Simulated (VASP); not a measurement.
# SrHfO3: excitons from the Bethe-Salpeter equation, part 3 of 5

Aim: the optical spectrum of SrHfO3 with the electron-hole interaction. The cell has space group Pm-3m. The start is a cell from a database of measured crystal structures.

VASP 6.6.1, plane waves and PAW; the level of theory is named at each step.

So far. Step 3 (Ground state): The cell has a gap of 3.62 eV on mesh and path and a pressure of -7.9 GPa, which holds the misfit of the given cell and coordinates with this functional, and any error of cutoff, mesh and data sets. Spin-orbit coupling is left out, which can shift or reorder these edges. Step 4 (Empty bands): WAVECAR now holds 160 bands for 40 electrons.

## 5. evGW0

This step: evGW0 on LDA; plane waves and PAW (Hf_sv_GW, Sr_sv_GW, O_GW) (VASP 6.6.1).

The lowest NBANDSGW levels in G are updated for four passes while W stays fixed, so the result depends less on the starting levels. LWAVE keeps the quasiparticle levels in WAVECAR, and the W files hold the screened interaction for the next step.

INCAR

```
SYSTEM = SrHfO3
PREC = Accurate
ENCUT = 440
ISMEAR = 0
SIGMA = 0.01
LREAL = .FALSE.
GGA = CA
NBANDS = 160
LASPH = .TRUE.
ALGO = EVGW0
NELMGW = 4
ENCUTGW = 100
NOMEGA = 48
PRECFOCK = Fast
NBANDSGW = 32
LWAVE = .TRUE.
LCHARG = .FALSE.
```

POSCAR

```
SrHfO3
1.0
    4.1138000000      0.0000000000      0.0000000000
    0.0000000000      4.1138000000      0.0000000000
    0.0000000000      0.0000000000      4.1138000000
Hf Sr O
1 1 3
Direct
    0.0000000000      0.0000000000      0.0000000000
    0.5000000000      0.5000000000      0.5000000000
    0.5000000000      0.0000000000      0.0000000000
    0.0000000000      0.5000000000      0.0000000000
    0.0000000000      0.0000000000      0.5000000000
```

KPOINTS

```
Automatic mesh
0
Gamma
6 6 6
0 0 0
```

PAW data sets: Hf_sv_GW, Sr_sv_GW and O_GW (LDA family, release 64).

Run with:

```console
> mpirun -np 8 vasp_std
```

What it wrote:

```text
[banner, memory and clock lines left out]
running    8 mpi-ranks, on    1 nodes
 distrk:  each k-point on    8 cores,    1 groups
 distr:  one band on    1 cores,    8 groups

 POSCAR found type information on POSCAR HfSrO
 POSCAR found :  3 types and       5 ions
 [... a notice as in an earlier step ...]

|                                                                             |
|           W    W    AA    RRRRR   N    N  II  N    N   GGGG   !!!           |
|           W    W   A  A   R    R  NN   N  II  NN   N  G    G  !!!           |
|           W    W  A    A  R    R  N N  N  II  N N  N  G       !!!           |
|           W WW W  AAAAAA  RRRRR   N  N N  II  N  N N  G  GGG   !            |
|           WW  WW  A    A  R   R   N   NN  II  N   NN  G    G                |
|           W    W  A    A  R    R  N    N  II  N    N   GGGG   !!!           |
|                                                                             |
|     The default for ENCUTGWSOFT is different in this version of VASP.       |
|     please manually set ENCUTGWSOFT =100 in the INCAR file.                 |
|                                                                             |

 LDA part: xc-table for (Slater(with rela. corr.)+CA(PZ))
 , standard interpolation
 found WAVECAR, reading the header
 POSCAR, INCAR and KPOINTS ok, starting setup
 FFT: planning ... GRIDC
 FFT: planning ... GRID_SOFT
 FFT: planning ... GRID
 reading WAVECAR
 the WAVECAR file was read successfully
 initial charge from wavefunction
 available memory per node:     84.22 GB, setting MAXMEM to     86245

 The Fermi energy was updated, please check that it is located mid-gap
 values below the HOMO (VB) or above the LUMO (CB) will cause erroneous energies
 E-fermi :   5.8675

 calculate exact exchange contribution
 the WAVEDER file was read successfully
energies w=
    0.000    0.000    1.521    0.000    3.037    0.000    4.541    0.000
    6.028    0.000    7.495    0.000    8.939    0.000   10.359    0.000
   11.752    0.000   13.120    0.000   14.465    0.000   15.787    0.000
   17.090    0.000   18.377    0.000   19.651    0.000   20.917    0.000
   22.179    0.000   23.441    0.000   24.709    0.000   25.988    0.000
   27.284    0.000   28.604    0.000   29.953    0.000   31.341    0.000
   32.776    0.000   34.268    0.000   35.827    0.000   37.468    0.000
   39.205    0.000   41.057    0.000   43.044    0.000   45.193    0.000
   47.536    0.000   50.112    0.000   52.969    0.000   56.171    0.000
   59.799    0.000   63.957    0.000   68.788    0.000   74.486    0.000
   81.322    0.000   89.691    0.000  100.185    0.000  113.739    0.000
  131.913    0.000  157.525    0.000  196.233    0.000  261.333    0.000
 responsefunction array rank=     176
 LDA part: xc-table for (Slater(with rela. corr.)+CA(PZ))
 , standard interpolation

 min. memory requirement per mpi rank    459.4 MB, per node   3675.5 MB

 allocating   6 responsefunctions rank=   176
 shmem allocating  48 responsefunctions rank=   176
 response function shared by NCSHMEM nodes    1
 Doing            6  frequencies on each core in blocks of           48
NQ=   1    0.0000    0.0000    0.0000,
|.........|.........|.........|.........|.........|.........|.........|.........
 performed       1414000 updates of chi_q(r,r)
 total number of BLAS operations        330.87 Gflops
NQ=   2    0.1667    0.0000    0.0000,
|.........|.........|.........|.........|.........|.........|.........|.........
 performed       3647000 updates of chi_q(r,r)
 total number of BLAS operations        782.61 Gflops
NQ=   3    0.3333    0.0000    0.0000,
|.........|.........|.........|.........|.........|.........|.........|.........
 performed       5880000 updates of chi_q(r,r)
 total number of BLAS operations       1257.37 Gflops
NQ=   4    0.5000    0.0000    0.0000,
|.........|.........|.........|.........|.........|.........|.........|.........
 performed       7642000 updates of chi_q(r,r)
 total number of BLAS operations       1684.27 Gflops
NQ=   5    0.1667    0.1667    0.0000,
|.........|.........|.........|.........|.........|.........|.........|.........
 performed      10408000 updates of chi_q(r,r)
 total number of BLAS operations       2257.87 Gflops
NQ=   6    0.3333    0.1667    0.0000,
|.........|.........|.........|.........|.........|.........|.........|.........
 performed      13256000 updates of chi_q(r,r)
 total number of BLAS operations       2841.14 Gflops
NQ=   7    0.5000    0.1667    0.0000,
|.........|.........|.........|.........|.........|.........|.........|.........
 performed      16022000 updates of chi_q(r,r)
 total number of BLAS operations       3379.66 Gflops
NQ=   8    0.3333    0.3333    0.0000,
|.........|.........|.........|.........|.........|.........|.........|.........
 performed      18788000 updates of chi_q(r,r)
 total number of BLAS operations       3967.60 Gflops
NQ=   9    0.5000    0.3333    0.0000,
|.........|.........|.........|.........|.........|.........|.........|.........
 performed      21554000 updates of chi_q(r,r)
 total number of BLAS operations       4478.86 Gflops
NQ=  10    0.5000    0.5000    0.0000,
|.........|.........|.........|.........|.........|.........|.........|.........
 performed      23296000 updates of chi_q(r,r)
 total number of BLAS operations       4800.85 Gflops
NQ=  11    0.1667    0.1667    0.1667,
|.........|.........|.........|.........|.........|.........|.........|.........
 performed      25529000 updates of chi_q(r,r)
 total number of BLAS operations       5224.63 Gflops
NQ=  12    0.3333    0.1667    0.1667,
|.........|.........|.........|.........|.........|.........|.........|.........
 performed      28745000 updates of chi_q(r,r)
 total number of BLAS operations       5883.39 Gflops
NQ=  13    0.5000    0.1667    0.1667,
|.........|.........|.........|.........|.........|.........|.........|.........
 performed      31388000 updates of chi_q(r,r)
 total number of BLAS operations       6424.72 Gflops
NQ=  14    0.3333    0.3333    0.1667,
|.........|.........|.........|.........|.........|.........|.........|.........
 performed      34809000 updates of chi_q(r,r)
 total number of BLAS operations       7134.22 Gflops
NQ=  15    0.5000    0.3333    0.1667,
|.........|.........|.........|.........|.........|.........|.........|.........
 performed      38189000 updates of chi_q(r,r)
 total number of BLAS operations       7809.34 Gflops
NQ=  16    0.5000    0.5000    0.1667,
|.........|.........|.........|.........|.........|.........|.........|.........
 performed      40381000 updates of chi_q(r,r)
 total number of BLAS operations       8258.39 Gflops
[...]
performed      13256000 updates of chi_q(r,r)
 total number of BLAS operations       2841.14 Gflops
NQ=   7    0.5000    0.1667    0.0000,
|.........|.........|.........|.........|.........|.........|.........|.........
 performed      16022000 updates of chi_q(r,r)
 total number of BLAS operations       3379.66 Gflops
NQ=   8    0.3333    0.3333    0.0000,
|.........|.........|.........|.........|.........|.........|.........|.........
 performed      18788000 updates of chi_q(r,r)
 total number of BLAS operations       3967.60 Gflops
NQ=   9    0.5000    0.3333    0.0000,
|.........|.........|.........|.........|.........|.........|.........|.........
 performed      21554000 updates of chi_q(r,r)
 total number of BLAS operations       4478.86 Gflops
NQ=  10    0.5000    0.5000    0.0000,
|.........|.........|.........|.........|.........|.........|.........|.........
 performed      23296000 updates of chi_q(r,r)
 total number of BLAS operations       4800.85 Gflops
NQ=  11    0.1667    0.1667    0.1667,
|.........|.........|.........|.........|.........|.........|.........|.........
 performed      25529000 updates of chi_q(r,r)
 total number of BLAS operations       5224.63 Gflops
NQ=  12    0.3333    0.1667    0.1667,
|.........|.........|.........|.........|.........|.........|.........|.........
 performed      28745000 updates of chi_q(r,r)
 total number of BLAS operations       5883.39 Gflops
NQ=  13    0.5000    0.1667    0.1667,
|.........|.........|.........|.........|.........|.........|.........|.........
 performed      31388000 updates of chi_q(r,r)
 total number of BLAS operations       6424.72 Gflops
NQ=  14    0.3333    0.3333    0.1667,
|.........|.........|.........|.........|.........|.........|.........|.........
 performed      34809000 updates of chi_q(r,r)
 total number of BLAS operations       7134.22 Gflops
NQ=  15    0.5000    0.3333    0.1667,
|.........|.........|.........|.........|.........|.........|.........|.........
 performed      38189000 updates of chi_q(r,r)
 total number of BLAS operations       7809.34 Gflops
NQ=  16    0.5000    0.5000    0.1667,
|.........|.........|.........|.........|.........|.........|.........|.........
 performed      40381000 updates of chi_q(r,r)
 total number of BLAS operations       8258.39 Gflops
NQ=  17    0.3333    0.3333    0.3333,
|.........|.........|.........|.........|.........|.........|.........|.........
 performed      42614000 updates of chi_q(r,r)
 total number of BLAS operations       8682.17 Gflops
NQ=  18    0.5000    0.3333    0.3333,
|.........|.........|.........|.........|.........|.........|.........|.........
 performed      45257000 updates of chi_q(r,r)
 total number of BLAS operations       9196.77 Gflops
NQ=  19    0.5000    0.5000    0.3333,
|.........|.........|.........|.........|.........|.........|.........|.........
 performed      47449000 updates of chi_q(r,r)
 total number of BLAS operations       9580.99 Gflops
NQ=  20    0.5000    0.5000    0.5000,
|.........|.........|.........|.........|.........|.........|.........|.........
 performed      48863000 updates of chi_q(r,r)
 total number of BLAS operations       9870.66 Gflops
 resolving degeneracies of screened two electron integrals

 calculate QP shifts <psi_nk| G(iteration)W_0 |psi_nk>: iteration 3
 allocating   6 responsefunctions rank=   176
 shmem allocating  48 responsefunctions rank=   176
 response function shared by NCSHMEM nodes    1
 Doing            6  frequencies on each core in blocks of           48
NQ=   1    0.0000    0.0000    0.0000,
|.........|.........|.........|.........|.........|.........|.........|.........
 performed       1414000 updates of chi_q(r,r)
 total number of BLAS operations        330.87 Gflops
NQ=   2    0.1667    0.0000    0.0000,
|.........|.........|.........|.........|.........|.........|.........|.........
 performed       3647000 updates of chi_q(r,r)
 total number of BLAS operations        782.61 Gflops
NQ=   3    0.3333    0.0000    0.0000,
|.........|.........|.........|.........|.........|.........|.........|.........
 performed       5880000 updates of chi_q(r,r)
 total number of BLAS operations       1257.37 Gflops
NQ=   4    0.5000    0.0000    0.0000,
|.........|.........|.........|.........|.........|.........|.........|.........
 performed       7642000 updates of chi_q(r,r)
 total number of BLAS operations       1684.27 Gflops
NQ=   5    0.1667    0.1667    0.0000,
|.........|.........|.........|.........|.........|.........|.........|.........
 performed      10408000 updates of chi_q(r,r)
 total number of BLAS operations       2257.87 Gflops
NQ=   6    0.3333    0.1667    0.0000,
|.........|.........|.........|.........|.........|.........|.........|.........
 performed      13256000 updates of chi_q(r,r)
 total number of BLAS operations       2841.14 Gflops
NQ=   7    0.5000    0.1667    0.0000,
|.........|.........|.........|.........|.........|.........|.........|.........
 performed      16022000 updates of chi_q(r,r)
 total number of BLAS operations       3379.66 Gflops
NQ=   8    0.3333    0.3333    0.0000,
|.........|.........|.........|.........|.........|.........|.........|.........
 performed      18788000 updates of chi_q(r,r)
 total number of BLAS operations       3967.60 Gflops
NQ=   9    0.5000    0.3333    0.0000,
|.........|.........|.........|.........|.........|.........|.........|.........
 performed      21554000 updates of chi_q(r,r)
 total number of BLAS operations       4478.86 Gflops
NQ=  10    0.5000    0.5000    0.0000,
|.........|.........|.........|.........|.........|.........|.........|.........
 performed      23296000 updates of chi_q(r,r)
 total number of BLAS operations       4800.85 Gflops
NQ=  11    0.1667    0.1667    0.1667,
|.........|.........|.........|.........|.........|.........|.........|.........
 performed      25529000 updates of chi_q(r,r)
 total number of BLAS operations       5224.63 Gflops
NQ=  12    0.3333    0.1667    0.1667,
|.........|.........|.........|.........|.........|.........|.........|.........
 performed      28745000 updates of chi_q(r,r)
 total number of BLAS operations       5883.39 Gflops
NQ=  13    0.5000    0.1667    0.1667,
|.........|.........|.........|.........|.........|.........|.........|.........
 performed      31388000 updates of chi_q(r,r)
 total number of BLAS operations       6424.72 Gflops
NQ=  14    0.3333    0.3333    0.1667,
|.........|.........|.........|.........|.........|.........|.........|.........
 performed      34809000 updates of chi_q(r,r)
 total number of BLAS operations       7134.22 Gflops
NQ=  15    0.5000    0.3333    0.1667,
|.........|.........|.........|.........|.........|.........|.........|.........
 performed      38189000 updates of chi_q(r,r)
 total number of BLAS operations       7809.34 Gflops
NQ=  16    0.5000    0.5000    0.1667,
|.........|.........|.........|.........|.........|.........|.........|.........
 performed      40381000 updates of chi_q(r,r)
 total number of BLAS operations       8258.39 Gflops
NQ=  17    0.3333    0.3333    0.3333,
|.........|.........|.........|.........|.........|.........|.........|.........
 performed      42614000 updates of chi_q(r,r)
 total number of BLAS operations       8682.17 Gflops
NQ=  18    0.5000    0.3333    0.3333,
|.........|.........|.........|.........|.........|.........|.........|.........
 performed      45257000 updates of chi_q(r,r)
 total number of BLAS operations       9196.77 Gflops
NQ=  19    0.5000    0.5000    0.3333,
|.........|.........|.........|.........|.........|.........|.........|.........
 performed      47449000 updates of chi_q(r,r)
 total number of BLAS operations       9580.99 Gflops
NQ=  20    0.5000    0.5000    0.5000,
|.........|.........|.........|.........|.........|.........|.........|.........
 performed      48863000 updates of chi_q(r,r)
 total number of BLAS operations       9870.66 Gflops
 resolving degeneracies of screened two electron integrals

 calculate QP shifts <psi_nk| G(iteration)W_0 |psi_nk>: iteration 4
 writing wavefunctions
 entering main loop
```

Wall time 54 min (8 MPI ranks of AMD EPYC 7R43, shared host); peak memory 3.4 GiB; 6.8 h of CPU time.

## Rerun on a finer frequency grid

The frequency grid of the run of step 5 drew no warning, which doesn't mean that it is fine enough. The input set NOMEGA = 48 and nothing else about the grid, which reaches 261 eV with a spacing of 1.42 eV near 10 eV. A coarse grid also brings a wide broadening, because the default CSHIFT goes as OMEGAMAX/NOMEGA, and that shifts the quasiparticle levels.

The cure is more frequencies, with the end of the grid's dense part (OMEGAMAX) set by hand. CSHIFT is fixed as well, or the broadening would change with every grid. After a fresh ground state and empty bands, the GW step runs with these changes:

```diff
-NOMEGA = 48
+NOMEGA = 384
+MAXMEM = 1400
+OMEGAMAX = 30
+CSHIFT = 0.2
```

MAXMEM only caps each rank's memory. The series that tests it:

| run | NOMEGA | OMEGAMAX (eV) | CSHIFT (eV) | spacing near 10 eV (eV) | gap (eV) | wall time |
| --- | --- | --- | --- | --- | --- | --- |
| first run | 48 | default | default | 1.42 | 5.862 | 54 min |
| the same again | 48 | default | default | 1.42 | 5.862 | 18 min |
| test | 192 | 30 | 0.4 | 0.30 | 5.741 | 20 min |
| test | 192 | 30 | 0.2 | 0.30 | 5.723 | 20 min |
| rerun | 384 | 30 | 0.2 | 0.15 | 5.719 | 23 min |

Doubling the grid from 192 to 384 points moves the gap by 4 meV. Halving the broadening from 0.4 to 0.2 eV moves it by 18 meV. The rerun is thus converged in the frequency integration to about 0.02 eV. The first run was on 8 MPI ranks of AMD EPYC 7R43 (Zen 3), shared host. The new runs used another build of VASP 6.6.1, on 32 MPI ranks of AMD EPYC (Zen 4) in a virtual machine, shared host.

The quasiparticle gap on this mesh is 5.72 eV, not 5.86 eV: the first grid put it 0.14 eV (2 %) too high. The GW correction to the starting gap is +2.10 eV in place of +2.24 eV. The smallest direct gap goes from 6.17 to 6.03 eV. Anything else that rests on VASP's first quasiparticle levels still carries the first grid's error. The reruns keep the bands, response cutoff and k mesh of the first, so they say nothing about convergence in those.

(Part 3 of 5 ends here.)

[Lines on the potential files, build, host, timing and source positions are cut from VASP's logs without a mark.]

[Logs are printed without paths, hosts, clocks, repeated set-up lines and the standing remarks that a program may print on its own settings, such as how far it seeks lower states.]

[Hosts, paths, dates, database ids (printed as entryN), source tags and the programs' standing remarks are cut or masked in the printed files.]

[Pressures printed for these runs are not shown converged in the cutoff: they can be off by several GPa and have the wrong sign.]

[In band tables of VASP the shares of atoms and orbitals are scaled to a sum of 1 inside the atoms' spheres.]
